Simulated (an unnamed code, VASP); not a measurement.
# Cross-check of Ca2H3Br between VASP and the unnamed code, part 2 of 2

One calculation is typed for both programs; each brings its own data sets. How far apart do they land? The cell is taken from a series of runs on this material, whose earlier steps may have relaxed, scaled, displaced or heated it; both programs get it as it stands.

VASP 6.6.1 and the unnamed code.

So far: The starting structure; the unnamed code: G0W0 gap, LDA; VASP: G0W0 gap, LDA.

## Step 3: VASP: G0W0 gap, LDA (continued)

Level of this step: G0W0 on LDA; plane waves and PAW (Ca_sv_GW, H_GW, Br_GW) (VASP).

Numbers of over 12 decimals in the logs are rounded to 6 here.

OUTCAR, selected parts (step 3):

```text
ion  position               nearest neighbor table
   1  0.667  0.333  0.186-   4 2.27   4 2.27   4 2.27   3 2.30   6 3.12   6 3.12   6 3.12   2 3.40
                             2 3.40   2 3.40
   2  0.333  0.667  0.814-   3 2.27   3 2.27   3 2.27   4 2.30   6 3.12   6 3.12   6 3.12   1 3.40
                             1 3.40   1 3.40
   3  0.667  0.333  0.850-   2 2.27   2 2.27   2 2.27   1 2.30
   4  0.333  0.667  0.150-   1 2.27   1 2.27   1 2.27   2 2.30
   5  0.000  0.000  0.000-
   6  0.000  0.000  0.500-   1 3.12   2 3.12   1 3.12   2 3.12   1 3.12   2 3.12

  LATTYP: Found a hexagonal cell.
 ALAT       =     3.9029399857
 C/A-ratio  =     1.7559925633

 Subroutine GETGRP returns: Found 12 space group operations
 (whereof 12 operations were pure point group operations)

The static configuration has the point symmetry D_3d.

 Found      6 irreducible k-points:

   k-points           NKPTS =      6   k-points in BZ     NKDIM =     18   number of bands    NBANDS=     74

   dimension x,y,z NGX =    24 NGY =   24 NGZ =   40
   dimension x,y,z NGXF=    48 NGYF=   48 NGZF=   80

   ENCUT  =  320.0 eV  23.52 Ry    4.85 a.u.   5.69  5.69 10.00*2*pi/ulx,y,z

   NELECT =      30.0000    total number of electrons

  energy-cutoff  :      320.00
  volume of cell :       90.41
      direct lattice vectors                 reciprocal lattice vectors
     3.902939986  0.000000000  0.000000000     0.256217109  0.147927017 -0.000000000
    -1.951469993  3.380045177  0.000000000     0.000000000  0.295854034  0.000000000
     0.000000000  0.000000000  6.853533590     0.000000000 -0.000000000  0.145910133

 k-points in reciprocal lattice and weights: Automatic mesh
   0.00000000  0.00000000  0.00000000       0.056
   0.33333333  0.00000000  0.00000000       0.333
   0.33333333  0.33333333  0.00000000       0.111
   0.00000000  0.00000000  0.50000000       0.056
   0.33333333  0.00000000  0.50000000       0.333
   0.33333333  0.33333333  0.50000000       0.111

 E-fermi :   5.8448

 QP shifts <psi_nk| G(iteration)W_0 |psi_nk>: iteration 1
 for sc-GW calculations column KS-energies equals QP-energies in previous step
 and V_xc(KS)=  KS-energies - (<T + V_ion + V_H > + <T+V_H+V_ion>^1  + <V_x>^1)
 k-point   1 :       0.0000    0.0000    0.0000
  band No.  KS-energies  QP-energies   sigma(KS)   V_xc(KS)     V^pw_x(r,r')   Z            occupation Imag(sigma)
    ...
     12       1.2102       0.7537     -13.7541     -13.1473     -16.6710       0.7523       2.0000       0.1920
     13       1.2102       0.7537     -13.7541     -13.1473     -16.6710       0.7523       2.0000       0.1920
     14       2.0427       1.6442     -12.7309     -12.1945     -15.2882       0.7430       2.0000       0.1845
     15       4.9045       4.5248     -11.4209     -10.9193     -13.1079       0.7569       2.0000       0.1368
     16       7.0652       9.1841     -10.4065     -13.2068      -6.3323       0.7567       0.0000      -0.2075
     17       7.0652       9.1841     -10.4065     -13.2068      -6.3323       0.7567       0.0000      -0.2075
     18       7.1532       8.7759      -9.4312     -11.5464      -5.6448       0.7672       0.0000      -0.1918
     19       7.1743       9.2093     -10.3575     -13.0419      -6.4106       0.7581       0.0000      -0.2019
    ...

 k-point   2 :       0.3333    0.0000    0.0000
  band No.  KS-energies  QP-energies   sigma(KS)   V_xc(KS)     V^pw_x(r,r')   Z            occupation Imag(sigma)
    ...
     12       0.2274      -0.3892     -12.2569     -11.4023     -15.4867       0.7215       2.0000       0.2818
     13       0.8137       0.3092     -13.5417     -12.8687     -16.4927       0.7496       2.0000       0.1990
     14       1.5317       1.0368     -12.3202     -11.6475     -15.0456       0.7357       2.0000       0.2075
     15       2.5948       2.2755     -11.6522     -11.2209     -13.8816       0.7403       2.0000       0.1825
     16       7.2819       9.1400      -9.7733     -12.2175      -5.7125       0.7602       0.0000      -0.2083
     17       7.3916       9.4518     -10.4500     -13.1928      -6.3264       0.7511       0.0000      -0.2148
     18       7.5600       9.5437     -10.0759     -12.6972      -6.0067       0.7568       0.0000      -0.2128
     19       7.9171       9.7806     -10.0366     -12.4951      -6.0102       0.7580       0.0000      -0.2170
    ...

 k-point   3 :       0.3333    0.3333    0.0000
  band No.  KS-energies  QP-energies   sigma(KS)   V_xc(KS)     V^pw_x(r,r')   Z            occupation Imag(sigma)
    ...
     12      -0.0772      -0.5968     -13.1943     -12.4977     -16.1480       0.7460       2.0000       0.2092
     13       1.3561       0.8962     -11.3418     -10.7001     -14.2018       0.7167       2.0000       0.2582
     14       1.5000       0.9299     -12.5427     -11.7644     -15.3785       0.7325       2.0000       0.2111
     15       1.5000       0.9299     -12.5427     -11.7644     -15.3785       0.7325       2.0000       0.2111
     16       6.6039       8.1733      -9.2633     -11.3039      -5.4697       0.7691       0.0000      -0.1831
     17       6.6039       8.1733      -9.2633     -11.3039      -5.4697       0.7691       0.0000      -0.1831
     18       7.5843       9.7862     -10.4979     -13.4358      -6.1614       0.7495       0.0000      -0.2292
     19       8.6337      10.8251     -10.8481     -13.8059      -6.4676       0.7409       0.0000      -0.2574
    ...

 k-point   4 :       0.0000    0.0000    0.5000
  band No.  KS-energies  QP-energies   sigma(KS)   V_xc(KS)     V^pw_x(r,r')   Z            occupation Imag(sigma)
    ...
     12       0.8655       0.3495     -11.6880     -10.9792     -14.4818       0.7281       2.0000       0.2445
     13       1.1988       0.7483     -13.7337     -13.1345     -16.6408       0.7518       2.0000       0.1919
     14       1.1988       0.7483     -13.7337     -13.1345     -16.6408       0.7518       2.0000       0.1919
     15       5.1815       4.7216     -11.9795     -11.3686     -13.8527       0.7529       2.0000       0.1396
     16       6.6456       7.9165      -8.3773     -10.0046      -4.7582       0.7811       0.0000      -0.1715
     17       6.8798       8.8257     -10.0766     -12.6288      -6.2188       0.7625       0.0000      -0.1924
     18       6.8798       8.8257     -10.0766     -12.6288      -6.2188       0.7625       0.0000      -0.1924
     19       7.6255       9.8075     -10.8265     -13.7461      -6.6153       0.7474       0.0000      -0.2282
    ...

[... 2 further parts left out ...]
```

## Step 4: Comparison

Known differences besides the potentials themselves: the two LDA forms differ slightly; fixed occupations in the unnamed code, narrow Gaussian smearing in VASP; the cutoff is 420 eV in the unnamed code and 320 eV in VASP; VASP's log shows a relativistic correction to its local exchange, the unnamed code's none; the unnamed code integrates over frequency by contour deformation, VASP on a grid of NOMEGA points; the unnamed code's G0W0 levels solve the quasiparticle equation, VASP's are linearised. Total energies have different zeros and are not compared.

Compared:

```tsv
quantity	unnamed code	VASP	difference
G0W0 gap on the mesh (eV)	3.05	3.19	-0.15
Kohn-Sham gap under it (eV)	1.36	1.33	+0.04
```

## Step 5: What came out

| Item | Value |
| --- | --- |
| difference in G0W0 gap on the mesh (G0W0 gap, LDA) | -0.15 eV |

What this shows: The difference in G0W0 gap on the mesh is -0.15 eV (G0W0 gap, LDA). Such differences can come from data sets, numerical settings and the points named under the comparisons, not from the functional's error against experiment.

What the underlying runs cost (G0W0, LDA, Ca2H3Br, 6 atoms, k-mesh 3×3×2), on shared hosts:

| program | cutoff | bands | empty bands | screening cutoff | frequencies | hardware | wall time |
| --- | --- | --- | --- | --- | --- | --- | --- |
| VASP | 320 eV | 74 | – | 114.29 eV | – | 1 × NVIDIA H100 80GB HBM3 (shared with other runs) with 1 MPI rank × 3 threads of AMD EPYC 7R13 (Zen 3) | not given |
| unnamed code | 420 eV | – | 59 | 114.3 eV | contour deformation | 4 threads of Arm Neoverse V2 | 2 s |

Each time is that of one step. Some steps read the files of earlier runs, which need not all be listed here.

## Going back to the frequency grid

VASP gave no warning about it, but the frequency grid of VASP's G0W0 run is coarse. With NOMEGA = 64 and the range left to VASP, the grid reaches 305 eV, and near 10 eV its points lie 0.46 eV apart. Unless CSHIFT is set, fewer frequencies also mean a wider broadening of the response, and a wide broadening shifts the quasiparticle levels.

The rerun takes more frequencies, sets the end of the grid's dense part (OMEGAMAX), and fixes CSHIFT so that grid and broadening can be tested one at a time. After a fresh ground state and empty bands, the GW step runs with these changes:

```diff
-NOMEGA = 64
+NOMEGA = 384
+KPAR = 4
+MAXMEM = 1400
+OMEGAMAX = 30
+CSHIFT = 0.2
```

MAXMEM only caps each rank's memory and KPAR shares the k points among the ranks. Started by `mpirun -np 8 vasp_std`, it gives these band edges in OUTCAR:

```text
 k-point   4 :       0.0000    0.0000    0.5000
  band No.  KS-energies  QP-energies   sigma(KS)   V_xc(KS)     V^pw_x(r,r')   Z            occupation Imag(sigma)
    ...
     15       5.1816       4.7636     -11.9320     -11.3684     -13.8526       0.7416       2.0000       0.0430
     16       6.6455       7.8346      -8.4487     -10.0047      -4.7582       0.7642       0.0000      -0.0537
```

The series that tests it:

| run | NOMEGA | OMEGAMAX (eV) | CSHIFT (eV) | spacing near 10 eV (eV) | gap (eV) |
| --- | --- | --- | --- | --- | --- |
| first run | 64 | default | default | 0.46 | 3.195 |
| the same again | 64 | default | default | 0.46 | 3.195 |
| test | 192 | 30 | 0.4 | 0.30 | 3.113 |
| test | 192 | 30 | 0.2 | 0.30 | 3.060 |
| rerun | 384 | 30 | 0.2 | 0.15 | 3.071 |
| test | 384 | 30 | 0.1 | 0.15 | 3.052 |

Doubling the grid from 192 to 384 points moves the gap by 11 meV. Halving the broadening from 0.4 to 0.2 eV moves it by 52 meV, and halving it again by 19 meV. That leaves about 0.05 eV of doubt from the frequency integration. Differences are taken before rounding. The first run was on 1 × NVIDIA H100 80GB HBM3 (shared with other runs) with 1 MPI rank × 3 threads of AMD EPYC 7R13 (Zen 3), shared host. The new runs used another build of VASP 6.6.1, on 8 MPI ranks of AMD EPYC (Zen 4) in a virtual machine, shared host.

The quasiparticle gap on this mesh is 3.07 eV, not 3.19 eV: the first grid put it 0.12 eV (4 %) too high. The GW correction to the starting gap is +1.74 eV in place of +1.87 eV. Anything else that rests on VASP's first quasiparticle levels still carries the first grid's error. The reruns keep the bands, response cutoff and k mesh of the first, so they say nothing about convergence in those.

Beside the unnamed code, whose run is unchanged:

| quantity (eV) | unnamed code | VASP, first | VASP, rerun | difference, first | difference, rerun |
| --- | --- | --- | --- | --- | --- |
| G0W0 gap | 3.05 | 3.19 | 3.07 | -0.15 | -0.02 |

The two programs' G0W0 gaps were 0.15 eV apart, and now are 0.02 eV apart. Most of the first difference came from VASP's frequency grid.

[Lines on the potential files, build, host, timing and source positions are cut from VASP's logs without a mark.]

[Logs are printed without paths, hosts, clocks, repeated set-up lines and the standing remarks that a program may print on its own settings, such as how far it seeks lower states.]

[Hosts, paths, dates, database ids (printed as entryN), source tags and the programs' standing remarks are cut or masked in the printed files.]
